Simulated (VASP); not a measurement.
# SnPHO3: formation energy of a vacancy on the Sn site, part 2 of 3

Wanted: what a vacancy on the Sn site costs in SnPHO3 and how the lattice relaxes round it. The start is a cell from a database of measured crystal structures.

VASP 6.6.1, plane waves and PAW; the level of theory is named at each step.

So far. Step 6 (Reference Sn): The run ended after 10 ionic steps, 0.028 eV below its first step, once forces and stress met EDIFFG = -0.02. Step 6 (Reference Sn): Energy at zero smearing: -7.59319 eV.

## 8. Going on with the relaxation, charge 0

Input file INCAR:

```
SYSTEM = Sn3P4H4O12
PREC = Normal
ENCUT = 400
EDIFF = 1E-05
NELM = 120
ISMEAR = 0
SIGMA = 0.05
LREAL = Auto
ALGO = Fast
GGA = PE
NBANDS = 90
ISPIN = 2
MAGMOM = 0 0 0 0 0 0 0 0.6 0 0.6 0 0 0 0.6 0 0 0.6 0 0 0 0 0 0
LORBIT = 11
LWAVE = True
LCHARG = .TRUE.
NCORE = 4
IBRION = 2
NSW = 50
ISIF = 2
EDIFFG = -0.03
POTIM = 0.25
MAXMIX = 40
ISYM = 0
```

Input file POSCAR:

```
Sn3P4H4O12
1.0
    3.6147155195     -6.4159571026      0.0421523445
    3.6147155195      6.4159571026      0.0421523445
   -4.8189914708      0.0000000000      8.3093267874
Sn P O H
3 4 12 4
Direct
    0.9941011120      0.2777514846      0.8133947601
    0.2895287043      0.9779133402      0.0415871852
    0.3057883534      0.9081639801      0.5279708962
    0.3610449435      0.6715256663      0.2175511218
    0.3602614422      0.6032483715      0.7040995729
    0.6598648136      0.4021347275      0.4558969078
    0.5981071462      0.3151460884      0.8957263698
    0.2064428488      0.6799289092      0.3071438078
    0.2289886528      0.6124257039      0.8104023705
    0.5991535617      0.1991978912      0.0077364613
    0.6027747127      0.1998631865      0.5165983951
    0.4773202574      0.8792504659      0.1759201685
    0.4692369954      0.8356781611      0.6760420269
    0.9251638798      0.5871245402      0.4999082951
    0.8272845108      0.4367836216      0.8763384925
    0.2041424115      0.4294772708      0.0719438969
    0.2226568203      0.3746882410      0.5586845951
    0.4908697729      0.2902218871      0.2787700453
    0.3616442989      0.1373496479      0.7327789027
    0.5441522226      0.6864210181      0.3216585140
    0.5803139835      0.6765023818      0.8089136893
    0.5805836815      0.4956206001      0.9605752215
    0.5906338343      0.5178372149      0.5429250236
```

Input file KPOINTS:

```
Automatic mesh
0
Gamma
2 2 2
0 0 0
```

Potentials, in the order of the species: Sn, P, O and H (PBE family, release 64).

Command:

```console
> mpirun -np 4 vasp_std
```

It took 9.8 min on 4 MPI ranks of Intel Xeon 6975P-C (Granite Rapids), shared host; peak memory 0.84 GiB.

The steps of the relaxation (22 of 50):

| step | energy less that of the first step (eV) | largest force (eV/Å) |
| --- | --- | --- |
| 1 | 0.0000 | 0.6249 |
| 3 | -0.0299 | 0.6715 |
| 6 | -0.0971 | 0.4093 |
| 8 | -0.1228 | 0.3017 |
| 10 | -0.1492 | 0.3824 |
| 13 | -0.1863 | 0.8309 |
| 15 | -0.2235 | 0.4507 |
| 17 | -0.2385 | 0.4221 |
| 20 | -0.2550 | 0.6769 |
| 22 | -0.2864 | 0.4270 |
| 24 | -0.3068 | 0.4024 |
| 27 | -0.3369 | 0.2144 |
| 29 | -0.3467 | 0.2813 |
| 31 | -0.3542 | 0.1855 |
| 34 | -0.3626 | 0.2588 |
| 36 | -0.3686 | 0.2405 |
| 38 | -0.3748 | 0.1780 |
| 41 | -0.3798 | 0.1676 |
| 43 | -0.3813 | 0.3057 |
| 45 | -0.3838 | 0.2034 |
| 48 | -0.3873 | 0.1266 |
| 50 | -0.3885 | 0.1277 |

The atoms that moved most (Å):

| atom | dx | dy | dz | length |
| --- | --- | --- | --- | --- |
| Sn2 | 0.035 | 0.230 | 0.300 | 0.380 |
| H20 | -0.157 | 0.274 | 0.102 | 0.332 |
| O8 | 0.020 | 0.315 | -0.098 | 0.330 |
| O18 | 0.298 | -0.013 | 0.139 | 0.330 |
| H23 | 0.276 | -0.084 | 0.149 | 0.325 |
| Sn3 | -0.266 | -0.054 | -0.010 | 0.271 |
| H21 | 0.033 | -0.239 | -0.121 | 0.270 |
| O13 | 0.023 | -0.206 | -0.162 | 0.263 |

Final coordinates:

```cif
data_structure
_symmetry_space_group_name_H-M 'P 1'
_symmetry_Int_Tables_number 1
_cell_length_a 7.3643
_cell_length_b 7.3643
_cell_length_c 9.6056
_cell_angle_alpha 103.963
_cell_angle_beta 103.963
_cell_angle_gamma 121.203
_cell_volume 388.02
loop_
_atom_site_label
_atom_site_type_symbol
_atom_site_fract_x
_atom_site_fract_y
_atom_site_fract_z
_atom_site_occupancy
Sn1 Sn 0.99371 0.28055 0.80756 1
Sn2 Sn 0.30025 0.02452 0.07737 1
Sn3 Sn 0.27270 0.86669 0.52718 1
P4 P 0.33817 0.67730 0.21588 1
P5 P 0.37103 0.58572 0.69696 1
P6 P 0.69039 0.41984 0.47134 1
P7 P 0.57689 0.29583 0.88496 1
O8 O 0.17690 0.69943 0.29544 1
O9 O 0.26037 0.60953 0.81345 1
O10 O 0.56798 0.17649 0.99523 1
O11 O 0.62519 0.21610 0.51974 1
O12 O 0.46539 0.88575 0.17690 1
O13 O 0.47553 0.80984 0.65667 1
O14 O 0.96293 0.60058 0.51953 1
O15 O 0.80774 0.41830 0.86961 1
O16 O 0.18595 0.43348 0.07480 1
O17 O 0.22009 0.35275 0.55338 1
O18 O 0.54396 0.34131 0.29502 1
O19 O 0.34591 0.12280 0.71808 1
H20 H 0.50933 0.69424 0.33403 1
H21 H 0.59384 0.65276 0.79440 1
H22 H 0.54880 0.46928 0.94465 1
H23 H 0.64701 0.56115 0.56039 1
```

The run used up its steps with a largest force of 0.13 eV/Å at its last finished step, short of the threshold, and no energy is taken from it.

## 9. The defect cell, charge 1

This cell carries charge +1, set by NELECT and balanced by a uniform background.

Changes to INCAR since step 8:

```diff
@@ -10,2 +10,3 @@
 GGA = PE
+NELECT = 107
 NBANDS = 90
@@ -15,3 +16,3 @@
 LWAVE = True
-LCHARG = .TRUE.
+LCHARG = .FALSE.
 NCORE = 4
@@ -21,3 +22,3 @@
 EDIFFG = -0.03
-POTIM = 0.25
+POTIM = 0.4
 MAXMIX = 40
```

Input file POSCAR:

```
Sn3P4H4O12
1.0
    3.6147155195     -6.4159571026      0.0421523445
    3.6147155195      6.4159571026      0.0421523445
   -4.8189914708      0.0000000000      8.3093267874
Sn P O H
3 4 12 4
Direct
    0.9788492600      0.2596444200      0.7947026300
    0.2596444200      0.9788492600      0.0447026300
    0.2596444200      0.9788492600      0.5447026300
    0.3542087300      0.6350912900      0.1927662600
    0.3542087300      0.6350912900      0.6927662600
    0.6350912900      0.3542087300      0.4427662600
    0.6350912900      0.3542087300      0.9427662600
    0.2114886100      0.5999860300      0.2880297200
    0.2034608400      0.5950686100      0.7868263000
    0.5928659100      0.1991178900      0.0376545000
    0.5950686100      0.2034608400      0.5368263000
    0.4269757300      0.8542924000      0.1635240200
    0.4269757300      0.8542924000      0.6635240200
    0.8670106300      0.4338067700      0.4188907200
    0.8542924000      0.4269757300      0.9135240200
    0.2398534400      0.4086556300      0.0415803900
    0.2450591600      0.4200105700      0.5427866700
    0.4052548300      0.2364318100      0.2939851400
    0.4086556300      0.2398534400      0.7915803900
    0.5700941600      0.6930854900      0.2921654000
    0.5700941600      0.6930854900      0.7921654000
    0.6930854900      0.5700941600      0.0421654000
    0.6930854900      0.5700941600      0.5421654000
```

KPOINTS is that of step 8.

Command:

```console
> mpirun -np 4 vasp_std
```

Run time: 28 min. Hardware: 4 MPI ranks; peak memory 0.87 GiB.

The steps of the relaxation (22 of 50):

| step | energy less that of the first step (eV) | largest force (eV/Å) |
| --- | --- | --- |
| 1 | 0.0000 | 2.1535 |
| 3 | -0.2918 | 1.2079 |
| 6 | -0.4143 | 3.3932 |
| 8 | -0.5011 | 2.9486 |
| 10 | -0.6206 | 2.2138 |
| 13 | -0.8384 | 0.5684 |
| 15 | -0.9074 | 0.6309 |
| 17 | -0.9717 | 0.9667 |
| 20 | -1.0714 | 2.6727 |
| 22 | -1.1492 | 1.2348 |
| 24 | -1.3417 | 1.7058 |
| 27 | -1.5142 | 1.3369 |
| 29 | -1.7155 | 1.0168 |
| 31 | -1.8097 | 0.6664 |
| 34 | -1.9784 | 1.1318 |
| 36 | -2.0414 | 0.6582 |
| 38 | -2.1940 | 1.6760 |
| 41 | -2.3117 | 1.0101 |
| 43 | -2.4376 | 1.2249 |
| 45 | -2.5683 | 1.2578 |
| 48 | -2.6994 | 0.6237 |
| 50 | -2.7852 | 0.5476 |

The atoms that moved most (Å):

| atom | dx | dy | dz | length |
| --- | --- | --- | --- | --- |
| O14 | 0.364 | 0.607 | 0.590 | 0.921 |
| H22 | -0.310 | 0.296 | -0.645 | 0.774 |
| Sn3 | 0.007 | -0.738 | -0.136 | 0.750 |
| O8 | 0.228 | 0.586 | 0.148 | 0.646 |
| O19 | -0.183 | -0.303 | -0.506 | 0.617 |
| H23 | -0.513 | 0.331 | -0.029 | 0.611 |
| O18 | 0.488 | -0.243 | -0.154 | 0.567 |
| O16 | -0.279 | 0.358 | 0.235 | 0.511 |

The relaxed structure:

```
Sn P O H
1.0
     3.61472   -6.41596    0.04215
     3.61472    6.41596    0.04215
    -4.81899    0.00000    8.30933
Sn P O H
3 4 12 4
Cartesian
  0.6579 -4.5403 6.7880
  4.4832 4.2053 0.5414
  1.8591 3.8764 4.4422
  2.6131 1.9627 1.8258
  0.1164 1.5683 5.9057
  1.6289 -1.6649 3.8201
  -1.0005 -1.7567 7.4759
  1.7732 3.0782 2.5758
  -0.8617 2.4960 6.7428
  2.8214 -2.5334 0.0740
  0.4095 -2.5616 4.3532
  4.0369 2.4546 1.4681
  1.4757 2.3546 5.6431
  3.0474 -2.1723 4.1255
  0.3504 -2.4704 7.4033
  1.8646 1.4405 0.6080
  -0.5191 0.9357 4.7086
  1.3906 -1.3266 2.3158
  -1.6536 -1.3858 6.0991
  2.8829 0.9168 2.7029
  0.6481 0.6562 6.8524
  4.0530 -0.4929 -0.2411
  1.4408 -0.4582 4.5294
```

The run used up its steps with a largest force of 0.55 eV/Å at its last finished step, so it is continued.

## 10. Going on with the relaxation, charge 1

This cell carries charge +1, set by NELECT and balanced by a uniform background.

Changes to INCAR since step 9:

```diff
@@ -22,3 +22,3 @@
 EDIFFG = -0.03
-POTIM = 0.4
+POTIM = 0.25
 MAXMIX = 40
```

Input file POSCAR:

```
Sn3P4H4O12
1.0
    3.6147155195     -6.4159571026      0.0421523445
    3.6147155195      6.4159571026      0.0421523445
   -4.8189914708      0.0000000000      8.3093267874
Sn P O H
3 4 12 4
Direct
    0.9851081777      0.2774542113      0.8105139434
    0.3313868119      0.9868379218      0.0584692118
    0.3072963848      0.9114770628      0.5284178677
    0.3515562321      0.6574707442      0.2146115815
    0.3643398785      0.6087789943      0.7057899717
    0.6579359731      0.3984466304      0.4543803359
    0.5951379768      0.3213289803      0.8950557886
    0.2089847937      0.6887624295      0.3054327709
    0.2243723587      0.6133979682      0.8072220803
    0.5909795701      0.1961167488      0.0049171585
    0.6027626601      0.2035020510      0.5197975144
    0.4803402009      0.8629099724      0.1698643608
    0.4689143689      0.8359079733      0.6725143093
    0.9167122880      0.5781400471      0.4889025867
    0.8305713838      0.4455347684      0.8844883872
    0.1923684377      0.4168930675      0.0700841463
    0.2309558013      0.3767981845      0.5635843457
    0.4789696975      0.2722073494      0.2748866677
    0.3667969224      0.1507976629      0.7313797413
    0.5400118062      0.6828987912      0.3190753073
    0.5839132984      0.6861851169      0.8182169106
    0.5760628980      0.4992364307      0.9655300479
    0.5945810394      0.5231712931      0.5394316844
```

KPOINTS is that of step 9.

Command:

```console
> mpirun -np 4 vasp_std
```

It took 9.7 min on 4 MPI ranks; peak memory 0.84 GiB.

The steps of the relaxation (22 of 50):

| step | energy less that of the first step (eV) | largest force (eV/Å) |
| --- | --- | --- |
| 1 | 0.0000 | 0.5460 |
| 3 | -0.0215 | 0.5579 |
| 6 | -0.0584 | 0.2769 |
| 8 | -0.0789 | 0.2364 |
| 10 | -0.0986 | 0.3334 |
| 13 | -0.1231 | 0.6442 |
| 15 | -0.1688 | 0.4446 |
| 17 | -0.1806 | 0.6180 |
| 20 | -0.2554 | 0.4959 |
| 22 | -0.3052 | 0.5114 |
| 24 | -0.3217 | 0.6767 |
| 27 | -0.3710 | 0.3069 |
| 29 | -0.3956 | 0.2306 |
| 31 | -0.4086 | 0.3413 |
| 34 | -0.4249 | 0.2450 |
| 36 | -0.4330 | 0.2694 |
| 38 | -0.4437 | 0.2982 |
| 41 | -0.4536 | 0.2800 |
| 43 | -0.4595 | 0.2044 |
| 45 | -0.4647 | 0.3147 |
| 48 | -0.4688 | 0.1758 |
| 50 | -0.4724 | 0.1701 |

The atoms that moved most (Å):

| atom | dx | dy | dz | length |
| --- | --- | --- | --- | --- |
| O17 | -0.325 | 0.153 | 0.444 | 0.571 |
| H20 | -0.453 | 0.132 | 0.130 | 0.490 |
| O9 | 0.249 | 0.060 | 0.388 | 0.465 |
| O18 | 0.371 | -0.217 | -0.042 | 0.432 |
| Sn3 | -0.316 | -0.013 | -0.078 | 0.326 |
| O15 | 0.048 | 0.183 | -0.256 | 0.318 |
| Sn2 | 0.166 | -0.256 | 0.043 | 0.308 |
| O8 | -0.027 | 0.255 | -0.131 | 0.288 |

Final coordinates:

```xyz
23
Lattice="3.6147 -6.4160 0.0422 3.6147 6.4160 0.0422 -4.8190 0.0000 8.3093" Properties=species:S:1:pos:R:3 pbc="T T T"
Sn    0.7854   -4.4333    6.6172
Sn    4.6497    3.9496    0.5844
Sn    1.5429    3.8630    4.3643
P     2.4990    2.0417    1.8471
P     0.1684    1.5915    6.1367
P     1.6931   -1.7677    3.8098
P    -1.0103   -1.7410    7.2998
O     1.7462    3.3333    2.4445
O    -0.6126    2.5558    7.1309
O     2.9742   -2.6700   -0.0900
O     0.4838   -2.5979    4.2919
O     4.0190    2.3388    1.7065
O     1.4787    2.2233    5.5073
O     3.0943   -2.2782    4.3378
O     0.3987   -2.2875    7.1474
O     1.8269    1.6230    0.5619
O    -0.8440    1.0892    5.1523
O     1.7613   -1.5438    2.2736
O    -1.7848   -1.4140    5.9533
H     2.4295    1.0488    2.8325
H     0.7734    0.5940    6.9281
H    -0.9580   -0.4638    7.8856
H     1.5844   -0.4725    4.3465
```

The run used up its steps with a largest force of 0.17 eV/Å at its last finished step, short of the threshold, and no energy is taken from it.

## 11. Relaxing the defect, charge -1

This cell carries charge -1, set by NELECT and balanced by a uniform background.

Changes to INCAR since step 10:

```diff
@@ -10,4 +10,4 @@
 GGA = PE
-NELECT = 107
-NBANDS = 90
+NELECT = 109
+NBANDS = 91
 ISPIN = 2
@@ -22,3 +22,3 @@
 EDIFFG = -0.03
-POTIM = 0.25
+POTIM = 0.4
 MAXMIX = 40
```

Input file POSCAR:

```
Sn3P4H4O12
1.0
    3.6147155195     -6.4159571026      0.0421523445
    3.6147155195      6.4159571026      0.0421523445
   -4.8189914708      0.0000000000      8.3093267874
Sn P O H
3 4 12 4
Direct
    0.9788492600      0.2596444200      0.7947026300
    0.2596444200      0.9788492600      0.0447026300
    0.2596444200      0.9788492600      0.5447026300
    0.3542087300      0.6350912900      0.1927662600
    0.3542087300      0.6350912900      0.6927662600
    0.6350912900      0.3542087300      0.4427662600
    0.6350912900      0.3542087300      0.9427662600
    0.2114886100      0.5999860300      0.2880297200
    0.2034608400      0.5950686100      0.7868263000
    0.5928659100      0.1991178900      0.0376545000
    0.5950686100      0.2034608400      0.5368263000
    0.4269757300      0.8542924000      0.1635240200
    0.4269757300      0.8542924000      0.6635240200
    0.8670106300      0.4338067700      0.4188907200
    0.8542924000      0.4269757300      0.9135240200
    0.2398534400      0.4086556300      0.0415803900
    0.2450591600      0.4200105700      0.5427866700
    0.4052548300      0.2364318100      0.2939851400
    0.4086556300      0.2398534400      0.7915803900
    0.5700941600      0.6930854900      0.2921654000
    0.5700941600      0.6930854900      0.7921654000
    0.6930854900      0.5700941600      0.0421654000
    0.6930854900      0.5700941600      0.5421654000
```

KPOINTS is that of step 10.

Command:

```console
> mpirun -np 4 vasp_std
```

The job ended after 18 min (4 MPI ranks; peak memory 0.84 GiB).

## Finishing the relaxation

The relaxation in step 8 stopped after 50 ionic steps without meeting its force threshold of 0.03 eV/Å, because NSW = 50 allowed no more. The sign is a missing line: its log doesn't end with «reached required accuracy». So its last structure isn't yet a minimum, and its CONTCAR becomes the POSCAR of a further run.

The new tries, beside the failed run:

| run | outcome | wall time |
| --- | --- | --- |
| first run | not converged after 50 ionic steps | 9.8 min |
| a restart from CONTCAR | converged after 86 ionic steps | 22 min |

The first run was on 4 MPI ranks of Intel Xeon 6975P-C (Granite Rapids), shared host. The rerun used another build of VASP 6.6.1, on 8 MPI ranks of AMD EPYC (Zen 3) in a virtual machine, shared host. The input that worked differs from the first in these lines:

```diff
-NSW = 50
+NSW = 200
+KPAR = 2
```

KPAR shares the k points among the ranks. Started by `mpirun -np 8 vasp_std`, it ends with:

```text
RMM:   4    -0.139687631341E+03    0.27277E-04   -0.80023E-05  2596   0.303E-02    0.103E-02
RMM:   5    -0.139687620214E+03    0.11127E-04   -0.22309E-05  2227   0.163E-02    0.834E-03
RMM:   6    -0.139687618947E+03    0.12667E-05   -0.36445E-06  1948   0.657E-03
  86 F= -.13968762E+03 E0= -.13968762E+03  d E =-.127447E-03  mag=    -0.0000
 trial-energy change:   -0.000127  1 .order   -0.000134   -0.000194   -0.000073
 step:   1.1465(harm=  1.1465)  dis= 0.00166  next Energy=  -139.687647 (dE=-0.156E-03)
 reached required accuracy - stopping structural energy minimisation
 writing wavefunctions
```

Among its results: energy -139.6876 eV; gap 1.448 eV; pressure -3.83 GPa. The further steps changed the free energy by -40.4 meV for the cell. Wherever the unfinished run's energy is used above, it is off by that much.

(Part 2 of 3 ends here.)

[Lines on the potential files, build, host, timing and source positions are cut from VASP's logs without a mark.]

[Logs are printed without paths, hosts, clocks, repeated set-up lines and the standing remarks that a program may print on its own settings, such as how far it seeks lower states.]

[Hosts, paths, dates, database ids (printed as entryN), source tags and the programs' standing remarks are cut or masked in the printed files.]

[In band tables of VASP the shares of atoms and orbitals are scaled to a sum of 1 inside the atoms' spheres.]

[Runs that stopped without an error message from VASP are left out.]
